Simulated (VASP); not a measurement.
# MgAuC2N2 (P-1) in VASP: further runs

MgAuC2N2 is run at these levels: PBE; tasks: single point.

Everything below comes from runs of VASP 6.6.1. Logs are shortened: lines on timing, memory, paths and dates and some standing lists are left out, and cuts for length are marked.

## (1) The cell of the first run

The typed cell holds 6 atoms: a = 3.379 Å, b = 3.381 Å, c = 9.135 Å, α = 100.17°, β = 79.98°, γ = 119.57°.

## (2) Single point, PBE

Input file INCAR:

```
SYSTEM = MgAuC2N2
PREC     = Accurate       ! precision mode
ENCUT    = 600            ! plane-wave cutoff, eV
EDIFF    = 1E-6           ! SCF threshold, eV
ISMEAR   = 0              ! smearing method
SIGMA    = 0.1            ! smearing width, eV
LREAL    = .FALSE.        ! projectors in reciprocal space
LASPH    = .TRUE.         ! aspherical terms in the spheres
NELM     = 120            ! most SCF steps
ALGO     = Normal         ! electronic algorithm
ISIF     = 2              ! what is computed and relaxed
LWAVE    = .FALSE.        ! write WAVECAR
LCHARG   = .FALSE.        ! write CHGCAR
GGA      = PE             ! functional
NBANDS   = 32             ! bands
GGA_COMPAT= .FALSE.
```

Input file KPOINTS:

```
regular mesh
0
G
  6 6 2
  0 0 0
```

Input file POSCAR:

```
MgAuC2N2
1.0
    3.3441713971     -0.2498686111      0.4125394030
   -1.4453984094      3.0549076707     -0.0994108419
    0.3943809335     -1.3051091610      9.0331537746
Mg C Au N
1 2 1 2
Direct
    0.0000000000      0.0000000000      0.0000000000
    0.6212879113      0.3806032173      0.1510803238
    0.3787120887      0.6193967827      0.8489196762
    0.5000000000      0.5000000000      0.5000000000
    0.5749765442      0.4270668407      0.2841980762
    0.4250234558      0.5729331593      0.7158019238
```

Potentials or basis: VASP PAW PBE potentials, release 64 (Mg_sv, C, Au_sv_GW, N).

Command:

```sh
cat potpaw_PBE.64/Mg_sv/POTCAR potpaw_PBE.64/C/POTCAR potpaw_PBE.64/Au_sv_GW/POTCAR potpaw_PBE.64/N/POTCAR > POTCAR
mpirun -np 1 vasp_std > vasp.out
```

OUTCAR:

```text
SYSTEM = MgAuC2N2
   PREC = Accurate
   ENCUT = 600
   EDIFF = 1E-6
   ISMEAR = 0
   LREAL = .FALSE.
   LASPH = .TRUE.
   NELM = 120
   ISIF = 2
   GGA = PE

 ion  position               nearest neighbor table
   1  0.000  0.000  0.000-
   2  0.621  0.381  0.151-   5 1.19
   3  0.379  0.619  0.849-   6 1.19
   4  0.500  0.500  0.500-   5 1.93   6 1.93
   5  0.575  0.427  0.284-   2 1.19   4 1.93
   6  0.425  0.573  0.716-   3 1.19   4 1.93

  LATTYP: Found a triclinic cell.
 ALAT       =     3.3810530836
 B/A-ratio  =     1.0061096779
 C/A-ratio  =     2.7019583452
 COS(alpha) =     0.0026870678
 COS(beta)  =     0.1766093280
 COS(gamma) =     0.5037249569

  Lattice vectors:

 A1 = (  -1.4453984094,   3.0549076707,  -0.0994108419)
 A2 = (   1.8987729877,   2.8050390596,   0.3131285611)
 A3 = (  -0.3943809335,   1.3051091610,  -9.0331537746)

Analysis of symmetry for initial positions (statically):
=====================================================================
 Subroutine PRICEL returns:
 Original cell was already a primitive cell.

 Routine SETGRP: Setting up the symmetry group for a
 triclinic supercell.

 Subroutine GETGRP returns: Found  2 space group operations
 (whereof  2 operations were pure point group operations)
 out of a pool of  2 trial point group operations.

The static configuration has the point symmetry S_2 .

Analysis of symmetry for dynamics (positions and initial velocities):
=====================================================================
 Subroutine PRICEL returns:
 Original cell was already a primitive cell.

 Routine SETGRP: Setting up the symmetry group for a
 triclinic supercell.

 Subroutine GETGRP returns: Found  2 space group operations
 (whereof  2 operations were pure point group operations)
 out of a pool of  2 trial point group operations.

The dynamic configuration has the point symmetry S_2 .

 Subroutine INISYM returns: Found  2 space group operations
 (whereof  2 operations are pure point group operations),
 and found     1 'primitive' translations

----------------------------------------------------------------------------------------

                                     Primitive cell

  volume of cell :      88.8786

  direct lattice vectors                    reciprocal lattice vectors
     3.344171397 -0.249868611  0.412539403     0.309024952  0.146461562  0.007668947
    -1.445398409  3.054907671 -0.099410842     0.019337528  0.338053398  0.047997659
     0.394380933 -1.305109161  9.033153775    -0.013900196 -0.002968508  0.110881290

  length of vectors
     3.378772768  3.381053084  9.135464595     0.342061724  0.341990958  0.111788586

  position of ions in fractional coordinates (direct lattice)
     0.000000000  0.000000000  0.000000000
     0.621287911  0.380603217  0.151080324
     0.378712089  0.619396783  0.848919676
     0.500000000  0.500000000  0.500000000
     0.574976544  0.427066841  0.284198076
     0.425023456  0.572933159  0.715801924

  ion indices of the primitive-cell ions
   primitive index   ion index
                 1           1
                 2           2
                 3           3
                 4           4
                 5           5
                 6           6

----------------------------------------------------------------------------------------

 KPOINTS: regular mesh

Automatic generation of k-mesh.
 Grid dimensions read from file:
 generate k-points for:    6    6    2

 Generating k-lattice:

  Cartesian coordinates                     Fractional coordinates (reciprocal lattice)
     0.051504159  0.024410260  0.001278158     0.166666667  0.000000000  0.000000000
     0.003222921  0.056342233  0.007999610    -0.000000000  0.166666667  0.000000000
    -0.006950098 -0.001484254  0.055440645     0.000000000  0.000000000  0.500000000

  Length of vectors
     0.057010287  0.056998493  0.055894293

  Shift w.r.t. Gamma in fractional coordinates (k-lattice)
     0.000000000  0.000000000  0.000000000

 Subroutine IBZKPT returns following result:
 ===========================================

 Found     40 irreducible k-points:

 Following reciprocal coordinates:
            Coordinates               Weight
  0.000000  0.000000  0.000000      1.000000
  0.166667  0.000000  0.000000      2.000000
  0.333333  0.000000  0.000000      2.000000
  0.500000  0.000000  0.000000      1.000000
  0.000000  0.166667  0.000000      2.000000
  0.166667  0.166667  0.000000      2.000000
[... 16 lines left out ...]
  0.333333 -0.000000  0.500000      2.000000
  0.500000  0.000000  0.500000      1.000000
 [... further k-points ...]
   k-points           NKPTS =     40   k-points in BZ     NKDIM =     40   number of bands    NBANDS=     32
   number of dos      NEDOS =    301   number of ions     NIONS =      6
   total plane-waves  NPLWV =  62720
   dimension x,y,z NGX =    28 NGY =   28 NGZ =   80
   dimension x,y,z NGXF=    56 NGYF=   56 NGZF=  160
   ions per type =               1   2   1   2
   NGX,Y,Z   is equivalent  to a cutoff of  13.78, 13.77, 14.56 a.u.
   NGXF,Y,Z  is equivalent  to a cutoff of  27.55, 27.54, 29.12 a.u.
 SYSTEM =  MgAuC2N2
   PREC   = accura    normal or accurate (medium, high low for compatibility)
   ISTART =      0    job   : 0-new  1-cont  2-samecut
   ICHARG =      2    charge: 1-file 2-atom 10-const
   ISPIN  =      1    spin polarized calculation?
   LNONCOLLINEAR =      F non collinear calculations
   LSORBIT =      F    spin-orbit coupling
   LASPH  =      T    aspherical Exc in radial PAW
   ENCUT  =  600.0 eV  44.10 Ry    6.64 a.u.   6.75  6.75 18.25*2*pi/ulx,y,z
   NELM   =    120;   NELMIN=  2; NELMDL= -5     # of ELM steps
   EDIFF  = 0.1E-05   stopping-criterion for ELM
   LREAL  =      F    real-space projection
   EDIFFG = 0.1E-04   stopping-criterion for IOM
   NSW    =      0    number of steps for IOM
   IBRION =     -1    ionic relax: 0-MD 1-quasi-New 2-CG
   NFREE  =      0    steps in history (QN), initial steepest desc. (CG)
   ISIF   =      2    stress and relaxation
   ISYM   =      2    0-nonsym 1-usesym 2-fastsym
   POTIM  = 0.5000    time-step for ionic-motion
   TEBEG  =    0.0;   TEEND  =   0.0 temperature during run
   PSTRESS=    0.0 pullay stress
   NELECT =      47.0000    total number of electrons
   NUPDOWN=      -1.0000    fix difference up-down
   EMIN   =  10.00;   EMAX   =-10.00  energy-range for DOS
   EFERMI =   0.00;   METHOD = LEGACY
   ISMEAR =     0;   SIGMA  =   0.10  broadening in eV -4-tet -1-fermi 0-gaus
   EFERMI_NEDOS =   21; number of points for ismear=-14 and -15
   IALGO  =     38    algorithm
   IMIX   =      4    mixing-type and parameters
     AMIX     =   0.40;   BMIX     =  1.00
     AMIX_MAG =   1.60;   BMIX_MAG =  1.00
  volume/ion in A,a.u.               =      14.81        99.96
  Fermi-wavevector in a.u.,A,eV,Ry     =   1.323859  2.501731 23.845603  1.752602
  Thomas-Fermi vector in A             =   2.453436
   LORBIT       =      0    0 simple, 1 ext, 2 COOP (PROOUT), +10 PAW based schemes
   GGA     = PE    functional components
   LHFCALC =     F    Hartree Fock is set to
   AEXX    =    0.0000 exact exchange contribution
   IVDW    =     0    specifies the selected vdW correction
   LEPSILON=     F    determine dielectric tensor
   LRPA    =     F    only Hartree local field effects (RPA)
 non-spin polarized calculation
 Gauss-broadening in eV      SIGMA  =   0.10
  energy-cutoff  :      600.00
  volume of cell :       88.88
 maximum number of plane-waves:      2985
   NGX = 13   NGY = 13   NGZ = 37

 number of electron      47.0000012 magnetization

 Free energy of the ion-electron system (eV)
  ---------------------------------------------------
  ext. energy  EPLUGINS =         0.00000000
  ---------------------------------------------------
  free energy    TOTEN  =       -37.23238244 eV

  energy without entropy =      -37.22320921  energy(sigma->0) =      -37.22779583

 E-fermi :   3.7211     XC(G=0):  -9.6991

 val. band max:        3.7180394681   @ k =   0.3333   0.5000   0.0000
 cond. band min:       3.8792645930   @ k =   0.5000   0.5000   0.0000
 fundamental gap:      0.1612251249
 Fermi energy:         3.7211137753

 k-point     1 :       0.0000    0.0000    0.0000
  band No.  band energies     occupation
      1    -102.7818      2.00000
      2     -72.9205      2.00000
      3     -54.5879      2.00000
      4     -53.8163      2.00000
      5     -53.8158      2.00000
      6     -39.6922      2.00000
[... 24 lines left out ...]
     31      10.5306      0.00000
     32      11.2242      0.00000

 k-point     2 :       0.1667    0.0000    0.0000
  band No.  band energies     occupation
      1    -102.7817      2.00000
      2     -72.9202      2.00000
      3     -54.5874      2.00000
      4     -53.8208      2.00000
      5     -53.8174      2.00000
      6     -39.6918      2.00000
[... 24 lines left out ...]
     31      10.6919      0.00000
     32      12.0611      0.00000

 k-point     3 :       0.3333    0.0000    0.0000
  band No.  band energies     occupation
      1    -102.7815      2.00000
      2     -72.9197      2.00000
      3     -54.5865      2.00000
      4     -53.8305      2.00000
      5     -53.8200      2.00000
      6     -39.6917      2.00000
[... 24 lines left out ...]
     31      11.1225      0.00000
     32      11.6399      0.00000

 k-point     4 :       0.5000    0.0000    0.0000
  band No.  band energies     occupation
      1    -102.7814      2.00000
      2     -72.9196      2.00000
      3     -54.5860      2.00000
      4     -53.8354      2.00000
      5     -53.8213      2.00000
      6     -39.6938      2.00000
[... 654 lines left out ...]
     31      10.6899      0.00000
     32      12.3784      0.00000

 k-point    23 :       0.3333   -0.0000    0.5000
  band No.  band energies     occupation
      1    -102.7815      2.00000
      2     -72.9198      2.00000
      3     -54.5865      2.00000
      4     -53.8305      2.00000
      5     -53.8200      2.00000
      6     -39.6917      2.00000
[... 24 lines left out ...]
     31      10.7170      0.00000
     32      11.5389      0.00000

 k-point    24 :       0.5000    0.0000    0.5000
  band No.  band energies     occupation
      1    -102.7814      2.00000
      2     -72.9195      2.00000
      3     -54.5860      2.00000
      4     -53.8354      2.00000
      5     -53.8213      2.00000
      6     -39.6938      2.00000
[... 24 lines left out ...]
     31      10.6444      0.00000
     32      12.0406      0.00000

 [... further k-points ...]

------------------------ aborting loop because EDIFF is reached ----------------------------------------

  FORCE on cell =-STRESS in cart. coord.  units (eV):
  Direction    XX          YY          ZZ          XY          YZ          ZX
  --------------------------------------------------------------------------------------
  -------------------------------------------------------------------------------------
  Total       -0.0425299     -0.0898607      0.7010153     -0.0273478     -0.0240927     -0.0641712
  in kB       -0.7666691     -1.6198803     12.6369069     -0.4929870     -0.4343086     -1.1567872
  external PRESSURE =       3.4167859 kB  Pullay stress =       0.0000000 kB

 VOLUME and BASIS-vectors are now :
 -----------------------------------------------------------------------------
  energy-cutoff  :      600.00
  volume of cell :       88.88
      direct lattice vectors                 reciprocal lattice vectors
     3.344171397 -0.249868611  0.412539403     0.309024952  0.146461562  0.007668947
    -1.445398409  3.054907671 -0.099410842     0.019337528  0.338053398  0.047997659
     0.394380933 -1.305109161  9.033153775    -0.013900196 -0.002968508  0.110881290

 POSITION                                       TOTAL-FORCE (eV/Angst)
 -----------------------------------------------------------------------------------
      0.00000      0.00000      0.00000        -0.000000     -0.000000      0.000000
      1.58715      0.81029      1.58320         0.042147      0.004025     -0.263456
      0.70600      0.68964      7.76308        -0.042147     -0.004025      0.263456
      1.14658      0.74996      4.67314        -0.000000     -0.000000      0.000000
      1.41762      0.79007      2.76195        -0.043083     -0.001967      0.245788
      0.87553      0.70986      6.58433         0.043083      0.001967     -0.245788
 -----------------------------------------------------------------------------------
    total drift:                               -0.000000      0.000000      0.000000

  FREE ENERGIE OF THE ION-ELECTRON SYSTEM (eV)
  ---------------------------------------------------
  free  energy   TOTEN  =       -37.2323824395 eV

  energy  without entropy=      -37.2232092138  energy(sigma->0) =      -37.22779583
```

Wall time 3 min (1 thread of AMD EPYC 7R43 (Zen 3), shared host); peak memory 0.3 GiB.

Results:

```yaml
Free_energy: -37.2324 eV
Pressure: 0.3 GPa
Largest_force: 0.267 eV/Å
Band_gap_on_the_k_mesh: zero (an odd number of electrons rules out a gap without spin polarisation)
```

Forces in eV/Å, atoms in the order of the input:
```
Mg   0.000  0.000  0.000
C    0.042  0.004 -0.263
C   -0.042 -0.004  0.263
Au   0.000  0.000  0.000
N   -0.043 -0.002  0.246
N    0.043  0.002 -0.246
```

Caveat: the cutoff is under 1.25 times the usual one of these potentials, so pressure, stress and relaxed cells hold a basis-set (Pulay) error; spin-orbit coupling is left out, which moves the levels of the heavy elements.

## (3) Single point, PBE

INCAR: that of step 2 with these lines changed.

```diff
@@ -2,3 +2,3 @@
 PREC     = Accurate       ! precision mode
-ENCUT    = 600            ! plane-wave cutoff, eV
+ENCUT    = 750            ! plane-wave cutoff, eV
 EDIFF    = 1E-6           ! SCF threshold, eV
```

KPOINTS is that of step 2.

POSCAR is that of step 2.

Potentials or basis: VASP PAW PBE potentials, release 64 (Mg_sv, C, Au_sv_GW, N).

Command:

```sh
cat potpaw_PBE.64/Mg_sv/POTCAR potpaw_PBE.64/C/POTCAR potpaw_PBE.64/Au_sv_GW/POTCAR potpaw_PBE.64/N/POTCAR > POTCAR
mpirun -np 1 vasp_std > vasp.out
```

Wall time 2.3 min (1 thread of AMD EPYC 9R45 (Zen 5), shared host); peak memory 0.37 GiB.

Results (log left out):

| Property | Result |
| --- | --- |
| Free energy | -37.2362 eV |
| Pressure | 0.2 GPa |
| Largest force | 0.276 eV/Å |
| Band gap on the k mesh | zero (an odd number of electrons rules out a gap without spin polarisation) |

Forces in eV/Å, atoms in the order of the input:
```
Mg   0.000  0.000  0.000
C    0.043  0.004 -0.273
C   -0.043 -0.004  0.273
Au   0.000  0.000  0.000
N   -0.044 -0.002  0.251
N    0.044  0.002 -0.251
```

Stress tensor (GPa, compression positive):
```
-0.21 -0.05 -0.12
-0.05 -0.30 -0.04
-0.12 -0.04  1.17
```

Levels at points of the mesh, in eV from the Fermi level:
```
           k point  band 20  band 21  band 22  band 23  band 24  band 25  band 26  band 27  band 28  band 29
(0.00, 0.00, 0.00)    -4.32    -4.27    -3.37    -3.36     3.05     3.05     3.12     3.16     3.26     4.60
(0.50, 0.00, 0.00)    -4.43    -3.64    -3.31    -1.89    -1.12     1.16     2.30     2.54     2.58     5.36
(0.00, 0.50, 0.00)    -4.43    -3.63    -3.31    -1.89    -1.12     1.17     2.31     2.53     2.59     5.35
(0.50, 0.50, 0.00)    -4.55    -3.54    -3.30    -1.83    -0.39     0.16     1.57     3.00     3.30     5.25
(0.00, 0.00, 0.50)    -4.32    -4.27    -3.31    -3.29     2.54     2.58     3.51     3.65     3.65     4.83
(0.50, 0.00, 0.50)    -4.52    -3.52    -3.31    -1.87    -0.44     0.23     1.63     2.93     3.32     5.27
(0.00, 0.50, 0.50)    -4.52    -3.52    -3.31    -1.87    -0.44     0.22     1.64     2.93     3.32     5.27
(0.50, 0.50, 0.50)    -4.42    -3.66    -3.30    -1.86    -1.18     1.24     2.25     2.55     2.55     5.36
```

Caveat: spin-orbit coupling is left out, which moves the levels of the heavy elements.

The «fundamental gap» in VASP's log is the distance between the sampled levels on either side of the Fermi energy, which even a metal has on a finite mesh.

Refining the calculation:

A setting needs another look in one of the VASP runs behind these results (MgAuC2N2, PBE, 6×6×2 mesh, Mg_sv Au_sv_GW). ENCUT = 600 eV leaves little margin over the default cutoff (ENMAX) of the Mg_sv potential. An incomplete basis shows most in the stress, where it acts as a false pressure (Pulay stress), and so also in a relaxed cell. The usual choice for stresses is about 1.3 times the largest ENMAX.

So the calculation was run again with this line in the INCAR, all else as before:

```
ENCUT = 650
```

|  | first run | second run |
| --- | --- | --- |
| pressure (GPa) | 0.34 | 0.21 |
| largest force on an atom (eV/Å) | 0.267 | 0.266 |

Here the changes are small in absolute terms, which could only be known by checking.

Both runs used VASP 6.6.1, the later one in a build with local bug fixes that don't change this comparison. The second took 176 s on one core of an Intel Xeon Platinum 8259CL, on a shared host.
